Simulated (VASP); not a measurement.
# PbTe: G0W0 on PBE against volume over the given one and cell

PbTe, Fm-3m (no. 225), 2 atoms in the cell. PBE, GW; PAW potentials Pb_d_GW, Te_GW (PBE set).

| Volume over the given one | Cell | Quasiparticle gap on the mesh (eV) | Gap of the starting point on the mesh (eV) | Quasiparticle gap at the zone centre (eV) | Starting gap at the zone centre (eV) | Gap correction (eV) | Time (s) |
|---|---|---|---|---|---|---|---|
| 0.94 | scale = 0.94 | 1.51 | 0.59 | 6.71 | 5.73 | 0.92 | 114 |
| 0.97 | scale = 0.97 | 1.60 | 0.66 | 6.59 | 5.57 | 0.94 | 102 |
| 1 | as given | 1.69 | 0.73 | 6.47 | 5.42 | 0.96 | 99 |
| 1.03 | scale = 1.03 | 1.77 | 0.79 | 6.34 | 5.27 | 0.98 | 117 |

Limits: spin-orbit coupling is left out, which can change the gap by several tenths of an eV or more with Pb and Te; the dielectric constant isn't converged on this mesh.

## Input of the first row

INCAR.step1:
```
PREC = Accurate
ENCUT = 300
ISMEAR = 0
SIGMA = 0.05
LASPH = T
LREAL = F
GGA = PE
ALGO = Normal
EDIFF = 1E-8
NELM = 150
LWAVE = T
LCHARG = F
KPAR = 4
```

INCAR.step2, as INCAR.step1 but for:
```
- ALGO = Normal
- NELM = 150
+ ALGO = Exact
+ NELM = 1
+ ISTART = 1
+ NBANDS = 224
+ LOPTICS = T
```

INCAR.step3:
```
PREC = Accurate
ENCUT = 300
ISMEAR = 0
SIGMA = 0.05
LASPH = T
LREAL = F
GGA = PE
ALGO = EVGW0
NBANDS = 224
NBANDSGW = 15
ENCUTGW = 130
NOMEGA = 48
PRECFOCK = Fast
ISTART = 1
LWAVE = F
LCHARG = F
NELMGW = 1
KPAR = 4
```

KPOINTS:
```
k-points
0
Gamma
  4 4 4
```

POSCAR:
```
TePb
1.0
    0.0000000000      3.1650427173      3.1650427173
    3.1650427173      0.0000000000      3.1650427173
    3.1650427173      3.1650427173      0.0000000000
Pb Te
1 1
Direct
    0.0000000000      0.0000000000      0.0000000000
    0.5000000000      0.5000000000      0.5000000000
```

Commands (each step's output is kept before the next begins):
```
cat potpaw_PBE.64/Pb_d_GW/POTCAR potpaw_PBE.64/Te_GW/POTCAR > POTCAR
cp INCAR.step1 INCAR
mpirun -np 4 vasp_std > vasp.out
cp INCAR.step2 INCAR
mpirun -np 4 vasp_std > vasp.out
cp INCAR.step3 INCAR
mpirun -np 4 vasp_std > vasp.out
```

VASP 6.6.1 took 114 s on 4 cores (Intel Xeon Platinum 8375C @ 2.90GHz (Ice Lake)), a shared host.

Follow-up:

There is a warning in the output of the VASP runs behind these results:

```
Automatic setting of frequency mesh for GW failed. Frequency mesh
properly not suitable for determining QP energies. Consider
increasing number of kpoints.
```

The frequency grid is too coarse. The warning speaks of k-points, but it appears when OMEGAMAX/NOMEGA is more than about half the Kohn–Sham gap, and a denser frequency grid ends it on the same k mesh.

Each run in the table below was done again with the change shown and all else as before, and then once more to test whether that is enough. The warning no longer appears.

| run | change | quantity | first run | second run | third run |
| --- | --- | --- | --- | --- | --- |
| TePb, PBE, 4×4×4 mesh, input cell of 34.74 Å³ per atom | NOMEGA 48 → 96, OMEGAMAX default → 30, then NOMEGA 192 | quasiparticle gap (eV) | 1.77 | 1.13 | 1.11 |
| TePb, PBE, 4×4×4 mesh, input cell of 33.73 Å³ per atom | NOMEGA 48 → 96, OMEGAMAX default → 30, then NOMEGA 192 | quasiparticle gap (eV) | 1.69 | 1.07 | 1.05 |
| TePb, PBE, 4×4×4 mesh, input cell of 32.72 Å³ per atom | NOMEGA 48 → 112, OMEGAMAX default → 30, then NOMEGA 208 | quasiparticle gap (eV) | 1.60 | 1.01 | 0.99 |
| TePb, PBE, 4×4×4 mesh, input cell of 31.71 Å³ per atom | NOMEGA 48 → 112, OMEGAMAX default → 30, then NOMEGA 208 | quasiparticle gap (eV) | 1.51 | 0.94 | 0.92 |

The first change moves the values by up to 0.64 eV, and the next by up to 0.02 eV, which is a guide to the uncertainty that this setting still leaves. The k mesh, the bands and the response cutoff are unchanged, so this says nothing about their convergence.

All runs used VASP 6.6.1, the later ones in a build with local bug fixes that don't change this comparison. The second runs took 230 s to 10 min each on one core of an Intel Xeon, on a shared host.
